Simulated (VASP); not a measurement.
The system is KOsS3.

```xyz
5
Lattice="4.9797 0.0000 0.0000 0.0000 4.9797 0.0000 0.0000 0.0000 4.9797" Properties=species:S:1:pos:R:3 pbc="T T T"
K     0.0000    0.0000    0.0000
Os    2.4899    2.4899    2.4899
S     2.4899    2.4899    0.0000
S     2.4899    0.0000    2.4899
S     0.0000    2.4899    2.4899
```

| Quantity | Value |
| --- | --- |
| Program | VASP 6.6.1 |
| Task | relaxation of cell and atoms |
| Functional | PBE |
| Potentials or basis | VASP PAW PBE potentials, release 64 (K_sv, Os, S) |
| Cutoff | 600 eV |
| k mesh | 4 × 4 × 4 |
| Occupations | fermi-dirac, width 0.02 eV |
| Spin | no spin polarisation |

At the start: pressure -8.0 GPa; volume 24.70 Å³/atom.

Q: How do energy, volume and symmetry change on relaxing?

A: Over 3 steps the energy falls by 102.0 meV/atom and the volume is 21.26 Å³/atom (-13.9 %); space group Pm-3m (No. 221, to 0.05 Å).

Step by step:
```csv
step,energy change (eV),largest force (eV/Å),pressure (GPa),volume (Å³)
1,0.0000,0.0000,-8.00,123.48
2,-0.4771,0.0000,3.11,102.74
3,-0.5102,0.0000,-0.01,106.29
```

Final structure:
```
K Os S
1.0
     4.73696    0.00000    0.00000
     0.00000    4.73696    0.00000
     0.00000    0.00000    4.73696
K Os S
1 1 3
Direct
  0.00000 0.00000 0.00000
  0.50000 0.50000 0.50000
  0.50000 0.50000 0.00000
  0.50000 0.00000 0.50000
  0.00000 0.50000 0.50000
```

The PBE cell relaxation behind this (5 atoms in its input) took 64 s of wall time on one MPI rank of AMD EPYC 9R45 (Zen 5). Command: `mpirun -np 1 vasp_std > vasp.out`. The host was shared with other jobs.

A closer look at the VASP input:

The output of the VASP run above holds a warning:

```
Your highest band is occupied at some k-points! Unless you are
performing a calculation for an insulator or semiconductor, without
unoccupied bands, you have included TOO FEW BANDS!! Please increase
the parameter NBANDS in file INCAR to ensure that the highest band
is unoccupied at all k-points. It is always recommended to include
a few unoccupied bands to accelerate the convergence of
molecular-dynamics runs (even for insulators or semiconductors),
since the presence of unoccupied bands improves wavefunction
prediction and helps to suppress 'band-crossings'.
```

With 21 bands the highest one wasn't always empty. A run without an empty band can't tell whether further states should be occupied, and if they should, its results are off.

The run was repeated with this line in the INCAR, all else as before:

```
NBANDS = 30
```

The warning no longer appears.

|  | first run | second run |
| --- | --- | --- |
| relaxed volume per atom (Å³) | 21.26 | 21.26 |
| relaxed length of the first cell vector (Å) | 4.737 | 4.737 |

Here the values hardly move, which could only be known by checking.

Both runs used VASP 6.6.1, the later one in a build with local bug fixes. The second took 149 s on one core of an Intel Xeon Platinum 8375C, on a shared host.
